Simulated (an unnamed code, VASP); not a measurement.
## Te2Mo: VASP beside the unnamed code

One calculation is typed for both programs; each brings its own data sets. How far apart do they land? The cell is taken from a series of runs on this material, whose earlier steps may have relaxed, scaled, displaced or heated it; both programs get it as it stands.

Calculated with the unnamed code; plane waves, with VASP 6.6.1 beside it; PBEsol.

## 1. Set-up

The cell holds 3 atoms: 1 Mo and 2 Te. Its edges and angles: a = 3.567 Å, b = 3.464 Å, c = 30.424 Å, α = 90.0°, β = 90.0°, γ = 121.0°. Vacuum lies along c.

Coordinates:

```xyz
3
Lattice="3.5668 0.0000 0.0000 -1.7834 2.9701 0.0000 0.0000 0.0000 30.4240" Properties=species:S:1:pos:R:3
Mo    0.0000    0.0000   10.0000
Te    0.0000    2.0042   11.8326
Te    1.7834    0.9659    8.1674
```

## 2. VASP: zone-centre phonons, PBEsol

Second derivatives magnify differences that forces hide, and they need a tight electronic threshold.

Lines of VASP's logs that name or quote its potential files are left out.

INCAR

```
SYSTEM = Te2Mo
PREC = Accurate
ENCUT = 500
EDIFF = 1E-08
NELM = 120
ISMEAR = 1
SIGMA = 0.2
LREAL = .FALSE.
ALGO = Normal
GGA = PS
NBANDS = 19
LASPH = .TRUE.
LORBIT = 11
LWAVE = .FALSE.
LCHARG = .FALSE.
ISIF = 2
LDIPOL = .TRUE.
IDIPOL = 3
DIPOL = 0.5 0.5 0.329
LVHAR = .TRUE.
IBRION = 8
GGA_COMPAT = .FALSE.
NELMDL = -8
KPAR = 2
```

POSCAR

```
Te2Mo
1.0
    3.5667869402      0.0000000000      0.0000000000
   -1.7833934701      2.9701231731      0.0000000000
    0.0000000000      0.0000000000     30.4240000000
Mo Te
1 2
Direct
    0.0000000000      0.0000000000      0.3286878780
    0.3373961524      0.6747923049      0.3889226168
    0.6626038476      0.3252076951      0.2684531392
```

KPOINTS

```
Automatic mesh
0
Gamma
15 15 1
0 0 0
```

PAW data sets: Mo_sv and Te (PBE family, release 64).

Started as:

```sh
> mpirun -np 2 vasp_std
```

Numbers of over 12 decimals in the logs are rounded to 6 here.

The log of the run:

```text
[banner, memory and clock lines left out]
running    2 mpi-ranks, on    1 nodes
 distrk:  each k-point on    1 cores,    2 groups
 distr:  one band on    1 cores,    1 groups

 POSCAR found type information on POSCAR MoTe
 POSCAR found :  2 types and       3 ions
|                                                                             |
|               ----> ADVICE to this user running VASP <----                  |
|                                                                             |
|     You enforced a specific xc type in the INCAR file but a different       |
|     [... a line on the potential file left out ...]
|     I HOPE YOU KNOW WHAT YOU ARE DOING!                                     |
|                                                                             |

 LDA part: xc-table for (Slater+PW92), standard interpolation
 POSCAR, INCAR and KPOINTS ok, starting setup
 FFT: planning ... GRIDC
 FFT: planning ... GRID_SOFT
 FFT: planning ... GRID
 WAVECAR not read
 entering main loop
       N       E                     dE             d eps       ncg     rms          rms(c)
DAV:   1     0.129663230709E+03    0.12966E+03   -0.11894E+04  3440   0.962E+02
DAV:   2    -0.874913128851E+01   -0.13841E+03   -0.13620E+03  3428   0.192E+02
DAV:   3    -0.195833044707E+02   -0.10834E+02   -0.10689E+02  3407   0.468E+01
DAV:   4    -0.198205319945E+02   -0.23723E+00   -0.23635E+00  3592   0.715E+00
DAV:   5    -0.198233037517E+02   -0.27718E-02   -0.27704E-02  3357   0.854E-01
DAV:   6    -0.198233683815E+02   -0.64630E-04   -0.64627E-04  3675   0.107E-01
DAV:   7    -0.198233692675E+02   -0.88600E-06   -0.88586E-06  3342   0.125E-02
DAV:   8    -0.198233692924E+02   -0.24913E-07   -0.24705E-07  3730   0.163E-03    0.158E+01
DAV:   9    -0.193762677151E+02    0.44710E+00   -0.50093E+00  2489   0.125E+01    0.616E+00
DAV:  10    -0.194149269466E+02   -0.38659E-01   -0.60236E+00  2599   0.110E+01    0.476E+00
DAV:  11    -0.190687760590E+02    0.34615E+00   -0.18408E+00  2555   0.655E+00    0.144E+00
DAV:  12    -0.190730022849E+02   -0.42262E-02   -0.11760E-01  2992   0.182E+00    0.874E-01
DAV:  13    -0.190657120346E+02    0.72903E-02   -0.41692E-02  2678   0.116E+00    0.191E-01
DAV:  14    -0.190656967218E+02    0.15313E-04   -0.12361E-03  3101   0.208E-01    0.113E-01
[...]
DAV:  24    -0.190663668745E+02   -0.51600E-05   -0.15660E-07  2800   0.105E-03    0.145E-03
DAV:  25    -0.190663690471E+02   -0.21726E-05   -0.19169E-08  2461   0.419E-04    0.515E-04
DAV:  26    -0.190663705769E+02   -0.15297E-05   -0.15145E-08  2272   0.398E-04    0.443E-04
DAV:  27    -0.190663712680E+02   -0.69115E-06   -0.59446E-09  2468   0.350E-04    0.357E-04
DAV:  28    -0.190663714569E+02   -0.18891E-06    0.12493E-09  2137   0.131E-04    0.143E-04
DAV:  29    -0.190663715186E+02   -0.61662E-07    0.20608E-09  1917   0.119E-04    0.563E-05
DAV:  30    -0.190663715346E+02   -0.16043E-07    0.25802E-09  1792   0.426E-05    0.347E-05
DAV:  31    -0.190663715414E+02   -0.67625E-08    0.26605E-09  1614   0.195E-05
   1 F= -.19066372E+02 E0= -.19067297E+02  d E =0.277754E-02
 Linear response reoptimize wavefunctions to high precision
DAV:   1    -0.190663715433E+02   -0.19650E-08    0.26738E-09  1921   0.116E-05
DAV:   2    -0.190663715433E+02    0.38199E-10    0.26928E-09  1528   0.376E-06
DAV:   3    -0.190663715433E+02   -0.27285E-10    0.26870E-09  1480   0.191E-06
 Linear response DOF=           6
 Linear response progress:
  Degree of freedom:   1/  6
       N       E                     dE             d eps       ncg     rms          rms(c)
RMM:   1    -0.784952324273E+00   -0.78495E+00    0.41210E+00  2609   0.212E+01
RMM:   2    -0.582535938875E+00    0.20242E+00   -0.30911E-01  3665   0.382E+00    0.110E-01
RMM:   3    -0.583384904874E+00   -0.84897E-03   -0.56937E-03  4787   0.519E-01    0.576E-02
RMM:   4    -0.582831634509E+00    0.55327E-03   -0.44294E-04  5324   0.132E-01    0.224E-02
RMM:   5    -0.582672177699E+00    0.15946E-03   -0.74448E-05  5459   0.444E-02    0.472E-03
[...]
RMM:   8    -0.577376583942E+00   -0.11490E-04   -0.26638E-06  5312   0.387E-03    0.839E-04
RMM:   9    -0.577385971296E+00   -0.93874E-05   -0.10271E-06  5067   0.209E-03    0.180E-04
RMM:  10    -0.577384034521E+00    0.19368E-05   -0.51465E-07  5290   0.107E-03    0.104E-04
RMM:  11    -0.577384774623E+00   -0.74010E-06   -0.20922E-07  5600   0.576E-04    0.744E-05
RMM:  12    -0.577385999717E+00   -0.12251E-05    0.30812E-08  5217   0.390E-04    0.460E-05
RMM:  13    -0.577385394592E+00    0.60513E-06   -0.49059E-08  4950   0.220E-04    0.229E-05
RMM:  14    -0.577385553839E+00   -0.15925E-06    0.68215E-08  5372   0.121E-04    0.187E-05
RMM:  15    -0.577385944695E+00   -0.39086E-06    0.21973E-08  5056   0.915E-05    0.446E-06
RMM:  16    -0.577386016051E+00   -0.71356E-07    0.47230E-09  5900   0.500E-05    0.582E-06
RMM:  17    -0.577386066125E+00   -0.50074E-07   -0.74742E-09  5624   0.302E-05    0.625E-06
RMM:  18    -0.577386035130E+00    0.30995E-07    0.12372E-08  4602   0.196E-05    0.321E-06
RMM:  19    -0.577385988034E+00    0.47096E-07   -0.85797E-10  4942   0.149E-05    0.920E-07
RMM:  20    -0.577385999439E+00   -0.11405E-07   -0.56343E-10  3971   0.966E-06    0.106E-06
[...]
RMM:  11    -0.692971634877E+00   -0.52430E-04   -0.84072E-07  4632   0.531E-03    0.300E-03
RMM:  12    -0.693003182219E+00   -0.31547E-04   -0.26010E-06  4506   0.433E-03    0.136E-03
RMM:  13    -0.693020545624E+00   -0.17363E-04   -0.63143E-07  5094   0.288E-03    0.197E-03
RMM:  14    -0.693018304988E+00    0.22406E-05   -0.51813E-07  4728   0.218E-03    0.773E-04
[...]
RMM:  21    -0.692998794256E+00   -0.45197E-07    0.25861E-08  4829   0.291E-05    0.156E-05
RMM:  22    -0.692998940705E+00   -0.14645E-06    0.73305E-09  5179   0.134E-05    0.933E-06
RMM:  23    -0.692999311042E+00   -0.37034E-06    0.21518E-08  4657   0.126E-05    0.898E-06
RMM:  24    -0.692999398742E+00   -0.87701E-07    0.33644E-09  4815   0.527E-06    0.510E-06
RMM:  25    -0.692999609428E+00   -0.21069E-06    0.14001E-09  4270   0.575E-06    0.230E-06
RMM:  26    -0.692999637555E+00   -0.28127E-07    0.11595E-09  3708   0.321E-06    0.185E-06
RMM:  27    -0.692999649441E+00   -0.11886E-07    0.53438E-10  3577   0.294E-06    0.548E-07
RMM:  28    -0.692999649186E+00    0.25544E-09    0.28294E-10  2661   0.221E-06    0.282E-07
 first order change of Fermi-energy   0.10795E+00
 force on displaced ion       1 direction 3 :   0.000  -0.460 -42.549
 Linear response progress:
  Degree of freedom:   4/  6
       N       E                     dE             d eps       ncg     rms          rms(c)
RMM:   1    -0.407546838613E-01   -0.40755E-01   -0.10220E-02 10641   0.933E-01
RMM:   2    -0.372909074726E-01    0.34638E-02   -0.40625E-03  7343   0.306E-01    0.704E-02
RMM:   3    -0.373598988038E-01   -0.68991E-04   -0.28466E-04  7355   0.774E-02    0.407E-02
RMM:   4    -0.373687278671E-01   -0.88291E-05   -0.25859E-05  7644   0.246E-02    0.252E-02
RMM:   5    -0.373820954251E-01   -0.13368E-04   -0.11623E-05  7150   0.163E-02    0.279E-03
RMM:   6    -0.373758851177E-01    0.62103E-05   -0.10441E-06  7703   0.439E-03    0.104E-03
RMM:   7    -0.373731640902E-01    0.27210E-05    0.36851E-08  7243   0.146E-03    0.690E-04
RMM:   8    -0.373720443700E-01    0.11197E-05    0.14260E-08  7339   0.659E-04    0.485E-04
RMM:   9    -0.373717842920E-01    0.26008E-06   -0.15922E-08  7706   0.262E-04    0.820E-05
RMM:  10    -0.373717131852E-01    0.71107E-07   -0.71886E-10  8282   0.789E-05    0.352E-05
RMM:  11    -0.373716976181E-01    0.15567E-07   -0.37953E-09  7750   0.190E-05    0.148E-05
RMM:  12    -0.373716826536E-01    0.14965E-07   -0.28873E-09  7640   0.124E-05    0.300E-06
RMM:  13    -0.373716781218E-01    0.45318E-08   -0.22288E-09  7549   0.399E-06    0.130E-06
 first order change of Fermi-energy  -0.51401E-03
 force on displaced ion       2 direction 1 :  -4.714   0.004   0.002
 Linear response progress:
  Degree of freedom:   5/  6
       N       E                     dE             d eps       ncg     rms          rms(c)
RMM:   1    -0.397964871129E-01   -0.39796E-01   -0.13724E-02  6033   0.918E-01
RMM:   2    -0.362596716909E-01    0.35368E-02   -0.40936E-03  4150   0.301E-01    0.700E-02
RMM:   3    -0.363178583449E-01   -0.58187E-04   -0.28564E-04  4110   0.751E-02    0.401E-02
RMM:   4    -0.363238499760E-01   -0.59916E-05   -0.22324E-05  4183   0.248E-02    0.251E-02
RMM:   5    -0.363335596265E-01   -0.97097E-05   -0.10842E-05  3856   0.214E-02    0.134E-02
RMM:   6    -0.363314882324E-01    0.20714E-05   -0.56401E-06  3830   0.135E-02    0.195E-03
RMM:   7    -0.363262182395E-01    0.52700E-05   -0.64022E-07  4419   0.377E-03    0.830E-04
RMM:   8    -0.363240543313E-01    0.21639E-05   -0.11902E-07  4396   0.797E-04    0.554E-04
RMM:   9    -0.363238331402E-01    0.22119E-06    0.49250E-08  4324   0.262E-04    0.283E-04
RMM:  10    -0.363236781843E-01    0.15496E-06   -0.61679E-09  4352   0.133E-04    0.648E-05
RMM:  11    -0.363235931880E-01    0.84996E-07    0.28886E-09  4387   0.444E-05    0.131E-05
RMM:  12    -0.363236071511E-01   -0.13963E-07   -0.33690E-10  4334   0.149E-05    0.913E-06
RMM:  13    -0.363236020934E-01    0.50578E-08    0.15476E-09  4287   0.855E-06    0.347E-06
 first order change of Fermi-energy  -0.56254E-01
 force on displaced ion       2 direction 2 :  -0.000  -5.075  -0.242
 Linear response progress:
  Degree of freedom:   6/  6
       N       E                     dE             d eps       ncg     rms          rms(c)
RMM:   1    -0.124139407320E+00   -0.12414E+00   -0.51748E-02  6330   0.169E+00
RMM:   2    -0.865910880442E-01    0.37548E-01   -0.13155E-02  4205   0.588E-01    0.325E-01
RMM:   3    -0.822991307763E-01    0.42920E-02   -0.25113E-02  4286   0.482E-01    0.231E-01
RMM:   4    -0.794659531077E-01    0.28332E-02   -0.18629E-03  3747   0.185E-01    0.104E-01
RMM:   5    -0.794941799461E-01   -0.28227E-04   -0.20776E-04  3886   0.722E-02    0.828E-02
RMM:   6    -0.795853853740E-01   -0.91205E-04   -0.13456E-04  3852   0.618E-02    0.394E-02
RMM:   7    -0.796555487060E-01   -0.70163E-04   -0.30131E-05  3921   0.292E-02    0.139E-02
RMM:   8    -0.797307266117E-01   -0.75178E-04   -0.70777E-06  4413   0.113E-02    0.343E-03
RMM:   9    -0.797801817018E-01   -0.49455E-04   -0.12938E-06  4237   0.365E-03    0.170E-03
RMM:  10    -0.798051178612E-01   -0.24936E-04   -0.55559E-07  4011   0.231E-03    0.859E-04
RMM:  11    -0.798420691429E-01   -0.36951E-04   -0.81405E-07  3999   0.236E-03    0.709E-04
RMM:  12    -0.798494378063E-01   -0.73687E-05   -0.53303E-07  4370   0.150E-03    0.621E-04
RMM:  13    -0.798546371955E-01   -0.51994E-05   -0.45382E-08  4208   0.686E-04    0.183E-04
RMM:  14    -0.798550489102E-01   -0.41171E-06   -0.22808E-07  4618   0.952E-04    0.206E-04
[...]
RMM:  19    -0.798505232963E-01    0.29903E-06    0.21960E-08  4335   0.400E-05    0.106E-05
RMM:  20    -0.798505014808E-01    0.21816E-07    0.16087E-08  4168   0.171E-05    0.763E-06
RMM:  21    -0.798505347328E-01   -0.33252E-07    0.10446E-08  3848   0.726E-06    0.303E-06
RMM:  22    -0.798506306993E-01   -0.95966E-07    0.87462E-09  3611   0.507E-06    0.230E-06
RMM:  23    -0.798507295092E-01   -0.98810E-07    0.64708E-09  3526   0.361E-06    0.150E-06
RMM:  24    -0.798507860831E-01   -0.56574E-07    0.68995E-09  3287   0.271E-06    0.639E-07
RMM:  25    -0.798507961433E-01   -0.10060E-07    0.48487E-09  2627   0.182E-06    0.270E-07
RMM:  26    -0.798508030936E-01   -0.69502E-08    0.51620E-09  2368   0.168E-06    0.260E-07
 first order change of Fermi-energy  -0.15034E+00
 force on displaced ion       2 direction 3 :   0.000  -0.246  -4.492
 Linear response finished
```

OUTCAR, selected parts (step 2):

```text
ion  position               nearest neighbor table
   1  0.000  0.000  0.329-   3 2.72   2 2.72   3 2.73   2 2.73   3 2.73   2 2.73
   2  0.337  0.675  0.389-   1 2.72   1 2.73   1 2.73
   3  0.663  0.325  0.268-   1 2.72   1 2.73   1 2.73

  LATTYP: Found a base centered orthorhombic cell.
 ALAT       =     3.5667869402
 B/A-ratio  =     1.6654334688
 C/A-ratio  =     8.5298058197

 Subroutine GETGRP returns: Found  4 space group operations
 (whereof  2 operations were pure point group operations)

The static configuration has the point symmetry C_1h.
 The point group associated with its full space group is C_2h.

 Found     64 irreducible k-points:

   k-points           NKPTS =     64   k-points in BZ     NKDIM =     64   number of bands    NBANDS=     19

   dimension x,y,z NGX =    28 NGY =   28 NGZ =  224
   dimension x,y,z NGXF=    56 NGYF=   56 NGZF=  448

   ENCUT  =  500.0 eV  36.75 Ry    6.06 a.u.   6.50  6.32 55.47*2*pi/ulx,y,z

   NELECT =      26.0000    total number of electrons

 k-points in reciprocal lattice and weights: Automatic mesh
   0.00000000  0.00000000  0.00000000       0.004
   0.06666667  0.00000000  0.00000000       0.018
   0.13333333  0.00000000  0.00000000       0.018
   0.20000000 -0.00000000  0.00000000       0.018
   0.26666667  0.00000000  0.00000000       0.018
   0.33333333  0.00000000  0.00000000       0.018
   0.40000000  0.00000000  0.00000000       0.018
   0.46666667  0.00000000  0.00000000       0.018
   0.00000000  0.06666667  0.00000000       0.009
[...]
0.00000000  0.46666667  0.00000000       0.009
   0.06666667  0.46666667  0.00000000       0.009

 dipolmoment           0.000000      0.000000      0.000000 electrons x Angstroem

 average (electrostatic) potential at core
       1 -83.1382       2 -95.8831       3 -95.8831

  Total       -2.1016993      0.0696665      0.0895052      0.0000000      0.0010175      0.0000000
  in kB      -10.4475202      0.3463115      0.4449292      0.0000000      0.0050581      0.0000000
  external PRESSURE =      -3.2187598 kB  Pullay stress =       0.0000000 kB

  energy-cutoff  :      500.00
  volume of cell :      322.31
      direct lattice vectors                 reciprocal lattice vectors
     3.566786940  0.000000000  0.000000000     0.280364377  0.168343187  0.000000000
    -1.783393470  2.970123173  0.000000000     0.000000000  0.336686374  0.000000000
     0.000000000  0.000000000 30.424000000     0.000000000  0.000000000  0.032868788

 POSITION                                       TOTAL-FORCE (eV/Angst)
 -----------------------------------------------------------------------------------
      0.00000      0.00000     10.00000         0.000000      0.000000      0.000000
     -0.00000      2.00422     11.83258        -0.000000      0.000463      0.026695
      1.78339      0.96591      8.16742         0.000000     -0.000463     -0.026695
 -----------------------------------------------------------------------------------
    total drift:                                0.000000     -0.000002      0.000047

 Eigenvectors and eigenvalues of the dynamical matrix
 ----------------------------------------------------

   1 f  =   10.728044 THz    67.406289 2PiTHz  357.849034 cm-1    44.367606 meV
             X         Y         Z           dx          dy          dz
      0.000000  0.000000 10.000000     0.000000    0.015351    0.973335
     -0.000000  2.004216 11.832582     0.000000   -0.006575   -0.161704
      1.783393  0.965907  8.167418    -0.000000   -0.006575   -0.161704

   2 f  =    5.364937 THz    33.708895 2PiTHz  178.955045 cm-1    22.187588 meV
             X         Y         Z           dx          dy          dz
      0.000000  0.000000 10.000000    -0.000000   -0.852322    0.020382
     -0.000000  2.004216 11.832582     0.000000    0.369502    0.005862
      1.783393  0.965907  8.167418     0.000000    0.369502    0.005862

   3 f  =    5.020757 THz    31.546348 2PiTHz  167.474433 cm-1    20.764174 meV
             X         Y         Z           dx          dy          dz
      0.000000  0.000000 10.000000     0.852150   -0.000000    0.000000
     -0.000000  2.004216 11.832582    -0.370027   -0.000000   -0.000000
      1.783393  0.965907  8.167418    -0.370027    0.000000    0.000000

   4 f  =    4.809742 THz    30.220501 2PiTHz  160.435730 cm-1    19.891486 meV
             X         Y         Z           dx          dy          dz
      0.000000  0.000000 10.000000    -0.000000   -0.000000   -0.000000
     -0.000000  2.004216 11.832582     0.000000   -0.029702   -0.706483
      1.783393  0.965907  8.167418     0.000000    0.029702    0.706483

   5 f  =    3.398950 THz    21.356233 2PiTHz  113.376771 cm-1    14.056922 meV
             X         Y         Z           dx          dy          dz
      0.000000  0.000000 10.000000     0.000000   -0.000000   -0.000000
     -0.000000  2.004216 11.832582    -0.000000    0.706483   -0.029702
      1.783393  0.965907  8.167418     0.000000   -0.706483    0.029702

   6 f  =    3.339834 THz    20.984794 2PiTHz  111.404860 cm-1    13.812436 meV
             X         Y         Z           dx          dy          dz
      0.000000  0.000000 10.000000    -0.000000   -0.000000   -0.000000
     -0.000000  2.004216 11.832582    -0.707107   -0.000000    0.000000
      1.783393  0.965907  8.167418     0.707107    0.000000    0.000000

   7 f/i=    0.000202 THz     0.001272 2PiTHz    0.006754 cm-1     0.000837 meV
             X         Y         Z           dx          dy          dz
      0.000000  0.000000 10.000000    -0.000000    0.522676   -0.000161
     -0.000000  2.004216 11.832582    -0.000000    0.602830   -0.000186
      1.783393  0.965907  8.167418    -0.000000    0.602830   -0.000186

   8 f/i=    0.003469 THz     0.021796 2PiTHz    0.115710 cm-1     0.014346 meV
             X         Y         Z           dx          dy          dz
      0.000000  0.000000 10.000000     0.523298    0.000000   -0.000000
     -0.000000  2.004216 11.832582     0.602561    0.000000   -0.000000
      1.783393  0.965907  8.167418     0.602561    0.000000   -0.000000

   9 f/i=    3.547765 THz    22.291262 2PiTHz  118.340688 cm-1    14.672369 meV
             X         Y         Z           dx          dy          dz
      0.000000  0.000000 10.000000    -0.000000    0.011006    0.228480
     -0.000000  2.004216 11.832582    -0.000000   -0.004528    0.688344
      1.783393  0.965907  8.167418    -0.000000   -0.004528    0.688344

 ELASTIC MODULI CONTR FROM IONIC RELAXATION (kBar)
 Direction    XX          YY          ZZ          XY          YZ          ZX
 --------------------------------------------------------------------------------
 XX        -112.8290    -64.3618   -193.5933     -0.0000     61.8266      0.0000
 YY         -64.3618   -106.0588   -184.7842      0.0000    -72.1348     -0.0000
 ZZ        -193.5933   -184.7842   -411.8897     -0.0000     -9.0751      0.0000
 XY          -0.0000      0.0000     -0.0000    -20.8668      0.0000     57.3209
 YZ          61.8266    -72.1348     -9.0751      0.0000   -200.2279     -0.0000
 ZX           0.0000     -0.0000      0.0000     57.3209     -0.0000   -157.4602
 --------------------------------------------------------------------------------

 vacuum level on the upper side and lower side of the slab         2.986         2.986
```

This run has no spin polarisation, so a moment on Mo, if there is one, isn't seen. Energies printed during the response cycles are not total energies of the cell. The PAW data sets were made with PBE, which is usual practice but a small mismatch for other functionals.

## A fault in the set-up: the dipole correction in a response run

The input of VASP's phonon run in step 2 combines linear response (IBRION = 8) with the dipole correction (LDIPOL). VASP doesn't warn of that, but in this version the combination can spoil the modes that move atoms along the normal. The modes show it: a free slab can be moved in any direction at no cost, so three of them must be zero, yet only two lie within 10 cm⁻¹ of zero.

The rerun leaves the dipole correction out. Changes to INCAR:

```diff
-LDIPOL = .TRUE.
-IDIPOL = 3
-DIPOL = 0.5 0.5 0.329
-LVHAR = .TRUE.
-KPAR = 2
+KPAR = 8
```

KPAR shares the k points among the ranks. The runs side by side:

| run | LDIPOL |
| --- | --- |
| first run | on |
| rerun | off |
| finite displacements | on |

The modes in cm⁻¹, with imaginary ones negative and each column sorted, so that a row need not be the same vibration throughout:

| no. | first run | rerun | finite displacements |
| --- | --- | --- | --- |
| 1 | -118.3 | -0.1 | -0.1 |
| 2 | -0.1 | -0.1 | 0.0 |
| 3 | 0.0 | 0.0 | 0.0 |
| 4 | 111.4 | 111.4 | 111.3 |
| 5 | 113.4 | 113.4 | 113.3 |
| 6 | 160.4 | 160.4 | 160.3 |
| 7 | 167.5 | 167.5 | 167.5 |
| 8 | 179.0 | 178.7 | 178.7 |
| 9 | 357.8 | 252.4 | 252.1 |

Finite displacements (IBRION = 6) are an independent check, and do work with the dipole correction. Row by row, the rerun and that check differ by at most 0.4 cm⁻¹. Differences are taken before rounding. The first run was on 2 MPI ranks of Intel Xeon 6975P-C (Granite Rapids), shared host. The new runs used another build of VASP 6.6.1, on 8 MPI ranks of AMD EPYC (Zen 4) in a virtual machine, shared host.

Row by row, the first run and the rerun differ most at no. 1 (-118.3 against -0.1 cm⁻¹) and no. 9 (357.8 against 252.4 cm⁻¹). These values supersede the first ones. Other numbers and conclusions above still rest on the first settings, and may be off too.

(Part 1 of 2 ends here.)

[Lines on the potential files, build, host, timing and source positions are cut from VASP's logs without a mark.]

[Logs are printed without paths, hosts, clocks, repeated set-up lines and the standing remarks that a program may print on its own settings, such as how far it seeks lower states.]

[Hosts, paths, dates, database ids (printed as entryN), source tags and the programs' standing remarks are cut or masked in the printed files.]

[VASP runs that did not converge can be left out without a line of their own.]
